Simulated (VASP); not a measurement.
# A VASP study of LaBiS2O (r2SCAN): structure first, properties next, part 2 of 2

Wanted: the relaxed cell of LaBiS2O and its properties. The start is a computed cell from the Materials Project.

VASP 6.6.1, plane waves and PAW; the level of theory is named at each step.

So far, least gap on mesh and path (eV): step 5 (bands along the symmetry lines (r2SCAN)) 1.12. The relaxed cell has a = 4.041, c = 14.126 Å (conventional setting).

**7. Independent-particle dielectric function (r2SCAN)**

LOPTICS sums transitions from filled to empty bands. NBANDS is raised for it.

File INCAR:

```
SYSTEM = LaBiS2O
PREC = Accurate
ENCUT = 520
EDIFF = 1E-06
NELM = 100
ISMEAR = 0
SIGMA = 0.05
LREAL = .FALSE.
ALGO = Normal
METAGGA = R2SCAN
LASPH = .TRUE.
NBANDS = 124
LORBIT = 11
LWAVE = .FALSE.
LCHARG = .FALSE.
KPAR = 8
LOPTICS = .TRUE.
NEDOS = 1500
CSHIFT = 0.1
```

File POSCAR:

```
LaBiS2O
1.0
    4.0408216444      0.0000000000      0.0000000000
    0.0000000000      4.0408216444      0.0000000000
    0.0000000000      0.0000000000     14.1264444717
La Bi S O
2 2 4 2
Direct
    0.5000000000      0.0000000000      0.5884187759
    0.0000000000      0.5000000000      0.4115812241
    0.0000000000      0.5000000000      0.8679425451
    0.5000000000      0.0000000000      0.1320574549
    0.5000000000      0.0000000000      0.8900394487
    0.0000000000      0.5000000000      0.1099605513
    0.0000000000      0.5000000000      0.6914764398
    0.5000000000      0.0000000000      0.3085235602
    0.0000000000      0.0000000000      0.5000000000
    0.5000000000      0.5000000000      0.5000000000
```

File KPOINTS:

```
Automatic mesh
0
Gamma
8 8 3
0 0 0
```

Potentials, in the order of the species: La, Bi_d, S and O (PBE family, release 64).

Started as:

```bash
> mpirun -np 8 vasp_std
```

Elapsed: 8.4 min, on 8 MPI ranks of AMD EPYC 7R43, shared host; peak memory 12 GiB.

These are independent-particle spectra without excitons or local fields, and fine structure depends on the mesh and on CSHIFT.

Numbers from this step:

```
SCF cycles   : 16
bands        : 124
Fermi energy : 5.276 eV
pressure     : -0.03266 GPa
```

The imaginary dielectric function has structure finer than the step of the table below, so its rows give means over 1 eV, whole bins alone (the curve runs from 0 to 25.0 eV). Peaks (eV: height): xx 1.1: 8.24, 1.7: 13.6, 2.0: 16.8, 2.8: 19.2; zz 4.5: 16.3.

Table of imaginary dielectric function by photon energy; means over each step:

| photon energy (eV) | xx | zz |
| --- | --- | --- |
| 1 | 3.39 | 0.115 |
| 2 | 13.2 | 1.22 |
| 3 | 12.8 | 2.68 |
| 4 | 4.77 | 8.57 |
| 5 | 4.28 | 11.6 |
| 6 | 4.38 | 6.13 |
| 7 | 4.63 | 4.96 |
| 8 | 4.49 | 3.50 |
| 9 | 4.78 | 3.40 |
| 10 | 3.92 | 4.05 |
| 11 | 2.76 | 2.97 |
| 12 | 1.77 | 1.75 |
| 13 | 1.21 | 1.34 |
| 14 | 1.17 | 0.975 |
| 15 | 0.868 | 0.781 |
| 16 | 0.655 | 0.636 |
| 17 | 0.605 | 0.615 |
| 18 | 0.617 | 0.659 |
| 19 | 0.647 | 1.06 |
| 20 | 0.851 | 1.29 |
| 21 | 0.985 | 1.12 |
| 22 | 1.11 | 0.798 |
| 23 | 0.813 | 0.892 |
| 24 | 0.605 | 0.509 |

The real dielectric function by photon energy:

| photon energy (eV) | xx | zz |
| --- | --- | --- |
| 0.0 | 14.0 | 7.45 |
| 0.5 | 14.8 | 7.53 |
| 1.0 | 19.1 | 7.83 |
| 1.5 | 19.9 | 8.37 |
| 2.0 | 13.5 | 9.21 |
| 2.5 | 10.0 | 9.56 |
| 3.0 | -4.37 | 8.54 |
| 3.5 | -1.11 | 11.2 |
| 4.0 | 0.896 | 14.8 |
| 4.5 | 1.68 | 7.05 |
| 5.0 | 1.73 | -0.161 |
| 5.5 | 2.22 | -0.695 |
| 6.0 | 1.61 | -0.129 |
| 6.5 | 2.17 | 0.133 |
| 7.0 | 1.55 | -0.173 |
| 7.5 | 1.13 | -0.218 |
| 8.0 | 1.19 | -0.494 |
| 8.5 | 0.995 | 0.669 |
| 9.0 | 0.0896 | 0.538 |
| 9.5 | -0.332 | 0.783 |
| 10.0 | -1.000 | -0.0359 |
| 10.5 | -1.31 | -0.796 |
| 11.0 | -1.35 | -1.17 |
| 11.5 | -1.35 | -0.999 |
| 12.0 | -1.16 | -1.48 |
| 12.5 | -0.727 | -0.693 |
| 13.0 | -0.694 | -0.382 |
| 13.5 | -0.302 | -0.627 |
| 14.0 | -0.309 | -0.440 |
| 14.5 | -0.359 | -0.225 |
| 15.0 | -0.294 | -0.141 |
| 15.5 | -0.142 | 0.0447 |
| 16.0 | 0.0267 | 0.126 |
| 16.5 | 0.191 | 0.365 |
| 17.0 | 0.131 | 0.360 |
| 17.5 | 0.369 | 0.550 |
| 18.0 | 0.438 | 0.715 |
| 18.5 | 0.450 | 0.821 |
| 19.0 | 0.601 | 0.881 |
| 19.5 | 0.682 | 0.553 |
| 20.0 | 0.647 | 0.433 |
| 20.5 | 0.642 | 0.389 |
| 21.0 | 0.618 | -0.0982 |
| 21.5 | 0.495 | 0.107 |
| 22.0 | 0.277 | 0.276 |
| 22.5 | 0.0862 | 0.274 |
| 23.0 | -0.0199 | -0.0542 |
| 23.5 | 0.0512 | -0.0375 |
| 24.0 | 0.0302 | -0.0665 |
| 24.5 | -0.0158 | 0.0894 |

The mean of ε2 over directions passes 5 % of its top at 0.86 eV, against a least direct gap of 1.12 eV on this mesh; what lies under the gap is the tail of the broadening by CSHIFT.

**8. Bands along the symmetry lines (r2SCAN + SOC)**

This step: r2SCAN, spin-orbit coupling; plane waves and PAW (La, Bi_d, S, O) (VASP 6.6.1).

Levels along the symmetry lines show where the bands peak and cross; KPOINTS_OPT computes them in the converged potential. Spin-orbit coupling needs spinors and the noncollinear program, where each band holds one electron.

File INCAR:

```
SYSTEM = LaBiS2O
PREC = Accurate
ENCUT = 520
EDIFF = 1E-06
NELM = 100
ISMEAR = 0
SIGMA = 0.05
LREAL = .FALSE.
ALGO = Normal
METAGGA = R2SCAN
LASPH = .TRUE.
LNONCOLLINEAR = .TRUE.
MAGMOM = 0 0 0 0 0 0 0 0 0 0 0 0 0 0 0 0 0 0 0 0 0 0 0 0 0 0 0 0 0 0
NBANDS = 108
GGA_COMPAT = .FALSE.
LSORBIT = .TRUE.
LMAXMIX = 6
LORBIT = 11
LWAVE = .FALSE.
LCHARG = .FALSE.
KPAR = 4
NCORE = 2
```

POSCAR is that of step 7.

File KPOINTS:

```
Automatic mesh
0
Gamma
5 5 2
0 0 0
```

File KPOINTS_OPT:

```
Line mode
12
Line-mode
Reciprocal
  0.00000000   0.00000000   0.00000000 GAMMA
  0.00000000   0.50000000   0.00000000 X

  0.00000000   0.50000000   0.00000000 X
  0.50000000   0.50000000   0.00000000 M

  0.50000000   0.50000000   0.00000000 M
  0.00000000   0.00000000   0.00000000 GAMMA

  0.00000000   0.00000000   0.00000000 GAMMA
  0.00000000   0.00000000   0.50000000 Z

  0.00000000   0.00000000   0.50000000 Z
  0.00000000   0.50000000   0.50000000 R

  0.00000000   0.50000000   0.50000000 R
  0.50000000   0.50000000   0.50000000 A

  0.50000000   0.50000000   0.50000000 A
  0.00000000   0.00000000   0.50000000 Z

  0.00000000   0.50000000   0.00000000 X
  0.00000000   0.50000000   0.50000000 R

  0.50000000   0.50000000   0.00000000 M
  0.50000000   0.50000000   0.50000000 A
```

Started as:

```bash
> mpirun -np 8 vasp_ncl
```

The job ended after 69 min (8 MPI ranks; peak memory 6.6 GiB; 8.7 h of CPU time).

VASP adds spin-orbit coupling inside the spheres on scalar-relativistic partial waves, which describe the 6p1/2 states imperfectly, so such gaps can be off by a tenth of an eV or more.

Numbers from this step:

| Item | Value |
| --- | --- |
| SCF cycles | 30 |
| bands | 108 |
| irreducible k-points | 12 |
| free energy (TOTEN) | -241.8320 eV |
| Fermi energy | 5.184 eV |
| pressure | 0.07935 GPa |
| least gap on mesh and path | 0.6627 eV |
| least direct gap on mesh and path | 0.6627 eV |
| valence top at k | 0, 0.4545, 0 |
| conduction bottom at k | 0, 0.4545, 0 |
| least direct gap at k | 0, 0.4545, 0 |

On-site spin-orbit energy by atom:

| atom | on-site spin-orbit energy (eV) |
| --- | --- |
| La1 | -0.54 |
| La2 | -0.54 |
| Bi3 | -1.23 |
| Bi4 | -1.23 |
| S5 | 0.00 |
| S6 | 0.00 |
| S7 | 0.00 |
| S8 | 0.00 |
| O9 | 0.00 |
| O10 | 0.00 |

Electronic bands along the path, in eV, zero at the valence-band top; v1 is the highest filled band, c1 the lowest empty one:

| point | v4 | v3 | v2 | v1 | c1 | c2 | c3 | c4 |
| --- | --- | --- | --- | --- | --- | --- | --- | --- |
| Γ | -0.35 | -0.35 | -0.24 | -0.24 | 3.41 | 3.41 | 3.61 | 3.61 |
| 0.55 of the way | -0.54 | -0.54 | -0.49 | -0.49 | 1.99 | 1.99 | 2.32 | 2.32 |
| X | -0.05 | -0.05 | -0.05 | -0.05 | 0.68 | 0.68 | 0.68 | 0.68 |
| 0.45 of the way | -0.92 | -0.92 | -0.85 | -0.85 | 2.70 | 2.70 | 2.90 | 2.90 |
| M | -1.01 | -1.01 | -1.01 | -1.01 | 3.73 | 3.73 | 3.73 | 3.73 |
| 0.55 of the way | -0.50 | -0.50 | -0.42 | -0.42 | 1.54 | 1.54 | 1.57 | 1.57 |
| Γ | -0.35 | -0.35 | -0.24 | -0.24 | 3.41 | 3.41 | 3.61 | 3.61 |
| 0.55 of the way | -0.36 | -0.36 | -0.25 | -0.25 | 3.35 | 3.35 | 3.59 | 3.59 |
| Z | -0.36 | -0.36 | -0.25 | -0.25 | 3.30 | 3.30 | 3.57 | 3.57 |
| 0.55 of the way | -0.67 | -0.67 | -0.54 | -0.54 | 2.00 | 2.00 | 2.34 | 2.34 |
| R | -0.05 | -0.05 | -0.05 | -0.05 | 0.68 | 0.68 | 0.68 | 0.68 |
| 0.55 of the way | -0.93 | -0.93 | -0.86 | -0.86 | 2.96 | 2.96 | 3.26 | 3.26 |
| A | -1.10 | -1.10 | -1.10 | -1.10 | 3.71 | 3.71 | 3.71 | 3.71 |
| 0.55 of the way | -0.57 | -0.57 | -0.45 | -0.45 | 1.53 | 1.53 | 1.59 | 1.59 |
| Z | -0.36 | -0.36 | -0.25 | -0.25 | 3.30 | 3.30 | 3.57 | 3.57 |
| jump to X | -0.05 | -0.05 | -0.05 | -0.05 | 0.68 | 0.68 | 0.68 | 0.68 |
| 0.55 of the way | -0.05 | -0.05 | -0.05 | -0.05 | 0.68 | 0.68 | 0.68 | 0.68 |
| R | -0.05 | -0.05 | -0.05 | -0.05 | 0.68 | 0.68 | 0.68 | 0.68 |
| jump to M | -1.01 | -1.01 | -1.01 | -1.01 | 3.73 | 3.73 | 3.73 | 3.73 |
| 0.55 of the way | -1.06 | -1.06 | -1.06 | -1.06 | 3.72 | 3.72 | 3.72 | 3.72 |
| A | -1.10 | -1.10 | -1.10 | -1.10 | 3.71 | 3.71 | 3.71 | 3.71 |

Of the projections kept (La, Bi, S, O), the largest for each band there; the rest of the weight can lie on other orbitals:

| point | v4 | v3 | v2 | v1 | c1 | c2 | c3 | c4 |
| --- | --- | --- | --- | --- | --- | --- | --- | --- |
| Γ | S 0.62 | S 0.62 | S 0.62 | S 0.62 | Bi 0.52 | Bi 0.52 | Bi 0.50 | Bi 0.50 |
| X | S 0.65 | S 0.65 | S 0.65 | S 0.65 | Bi 0.63 | Bi 0.63 | Bi 0.63 | Bi 0.63 |
| M | S 0.76 | S 0.76 | S 0.76 | S 0.76 | Bi 0.48 | Bi 0.48 | Bi 0.48 | Bi 0.48 |
| Γ | S 0.62 | S 0.62 | S 0.62 | S 0.62 | Bi 0.52 | Bi 0.52 | Bi 0.50 | Bi 0.50 |
| Z | S 0.61 | S 0.61 | S 0.61 | S 0.61 | Bi 0.57 | Bi 0.57 | Bi 0.45 | Bi 0.45 |
| R | S 0.65 | S 0.65 | S 0.65 | S 0.65 | Bi 0.63 | Bi 0.63 | Bi 0.63 | Bi 0.63 |

Force by atom:

| atom | x (eV/Å) | y (eV/Å) | z (eV/Å) | size |
| --- | --- | --- | --- | --- |
| La1 | 0.0000 | 0.0000 | 0.0359 | 0.0359 |
| La2 | 0.0000 | 0.0000 | -0.0359 | 0.0359 |
| Bi3 | 0.0000 | 0.0000 | 0.0440 | 0.0440 |
| Bi4 | 0.0000 | 0.0000 | -0.0440 | 0.0440 |
| S5 | 0.0000 | 0.0000 | -0.0311 | 0.0311 |
| S6 | 0.0000 | 0.0000 | 0.0311 | 0.0311 |
| S7 | 0.0000 | 0.0000 | -0.0616 | 0.0616 |
| S8 | 0.0000 | 0.0000 | 0.0616 | 0.0616 |
| O9 | 0.0000 | 0.0000 | 0.0000 | 0.0000 |
| O10 | 0.0000 | 0.0000 | 0.0000 | 0.0000 |

The gap moves by -0.46 eV against r2SCAN, which ran on another mesh.

**9. Band structure (TB-mBJ)**

This step: TB-mBJ; plane waves and PAW (La, Bi_d, S, O) (VASP 6.6.1).

Levels along the symmetry lines show where the bands peak and cross; KPOINTS_OPT computes them in the converged potential. TB-mBJ is a local potential fitted to gaps: it costs far less than a hybrid but gives no energy.

File INCAR:

```
SYSTEM = LaBiS2O
PREC = Accurate
ENCUT = 520
EDIFF = 1E-06
NELM = 150
ISMEAR = 0
SIGMA = 0.05
LREAL = .FALSE.
ALGO = Normal
METAGGA = MBJ
LASPH = .TRUE.
NBANDS = 68
LORBIT = 11
LWAVE = .FALSE.
LCHARG = .FALSE.
KPAR = 8
```

POSCAR is that of step 8.

File KPOINTS:

```
Automatic mesh
0
Gamma
6 6 2
0 0 0
```

KPOINTS_OPT is that of step 8.

Started as:

```bash
> mpirun -np 8 vasp_std
```

Run time: 26 min. Hardware: 8 MPI ranks; peak memory 5.7 GiB.

The electronic loop ended without reaching EDIFF, so its numbers are not used.

**10. Summary of results**

```json
{
 "relaxed volume": "23.07 Å³/atom",
 "relaxed conventional cell a, b, c": "4.041, 4.041, 14.126 Å",
 "space group after relaxing, within 0.02 Å": "P4/nmm (No. 129)",
 "band gap": "1.12 eV, direct",
 "gap among the points of the DOS mesh alone, an upper bound": "1.12 eV",
 "strongest peak of ε2, mean over directions": "2.85 eV",
 "ε1 at zero frequency, no local fields, mean": "11.8",
 "band gap (r2SCAN + SOC)": "0.663 eV, direct"
}
```

**Reading.** With r2SCAN, LaBiS2O relaxes to 23.07 Å³/atom in space group P4/nmm (held by the symmetry of the run) and has a direct gap of 1.12 eV. Not obtained: band structure (TB-mBJ), because the run did not converge. Bands along the symmetry lines (r2SCAN): The path shows a direct gap of 1.12 eV (valence top at X, conduction bottom at X). Bands along the symmetry lines (r2SCAN + SOC): The path shows a direct gap of 0.66 eV (valence top between Γ and X, conduction bottom between Γ and X). Semilocal functionals usually underestimate gaps. No search among competing phases was made, and a listed structure need not be the one stable at ambient conditions. All values are for a static lattice at zero temperature.

**Mending the failed run**

The band run in step 9 didn't reach self-consistency in the 150 steps that NELM allowed. Late in its longest cycle it stood at:

```text
DAV: 148     0.333469624521E+04    0.52296E-01   -0.18266E+01  4044   0.209E+01    0.185E+02
DAV: 149     0.333635914926E+04    0.16629E+01   -0.58093E+00  4536   0.129E+01    0.181E+02
DAV: 150     0.328567545176E+04   -0.50684E+02   -0.25179E+02  4336   0.893E+01
```

VASP says so:

```text
 -----------------------------------------------------------------------------
|                                                                             |
|           W    W    AA    RRRRR   N    N  II  N    N   GGGG   !!!           |
|           W    W   A  A   R    R  NN   N  II  NN   N  G    G  !!!           |
|           W    W  A    A  R    R  N N  N  II  N N  N  G       !!!           |
|           W WW W  AAAAAA  RRRRR   N  N N  II  N  N N  G  GGG   !            |
|           WW  WW  A    A  R   R   N   NN  II  N   NN  G    G                |
|           W    W  A    A  R    R  N    N  II  N    N   GGGG   !!!           |
|                                                                             |
|     The electronic self-consistency was not achieved in the given           |
|     number of steps (NELM). The forces and other quantities evaluated       |
|     might not be reliable so examine the results carefully. If you find     |
|     spurious results, we suggest increasing NELM, if you were close to      |
|     convergence or switching to a different ALGO or adjusting the           |
|     density mixing parameters otherwise.                                    |
|                                                                             |
 -----------------------------------------------------------------------------
```

The new tries, beside the failed run:

| run | outcome | wall time |
| --- | --- | --- |
| first run | not converged after 150 cycles | 26 min |
| the same settings | not converged after 150 cycles | 13 min |
| gentler mixing of the density and more electronic steps | not converged after 500 cycles | 31 min |
| the data sets La_GW + Bi_d_GW + S_GW + O_GW at 520 eV and more electronic steps | converged after 46 cycles | 5.3 min |

The first run was on 8 MPI ranks of AMD EPYC 7R43 (Zen 3), shared host. The new runs used another build of VASP 6.6.1, on 16 MPI ranks of AMD EPYC (Zen 5) in a virtual machine, shared host. The input that worked differs from the first in these lines:

```diff
-NELM = 150
+NELM = 300
-NBANDS = 68
```

Started by `mpirun -np 16 vasp_std`, it ends with:

```text
DAV:  44     0.332997363126E+04    0.11194E-03   -0.19201E-07  1800   0.148E-02    0.217E-04
DAV:  45     0.332997365671E+04    0.25451E-04   -0.17062E-07  1800   0.137E-02    0.127E-04
DAV:  46     0.332997365572E+04   -0.99160E-06   -0.14943E-07  1784   0.135E-02
   1 F= 0.33299737E+04 E0= 0.33299737E+04  d E =-.219531E-16
```

Among its results: gap 1.329 eV. The run that converged has the data sets La_GW, Bi_d_GW, S_GW and O_GW in place of La, Bi_d, S and O. Gentler mixing on the first data sets didn't help. The new run's energies have another zero than those of runs on the first data sets.

[Lines on the potential files, build, host, timing and source positions are cut from VASP's logs without a mark.]

[Logs are printed without paths, hosts, clocks, repeated set-up lines and the standing remarks that a program may print on its own settings, such as how far it seeks lower states.]

[Hosts, paths, dates, database ids (printed as entryN), source tags and the programs' standing remarks are cut or masked in the printed files.]
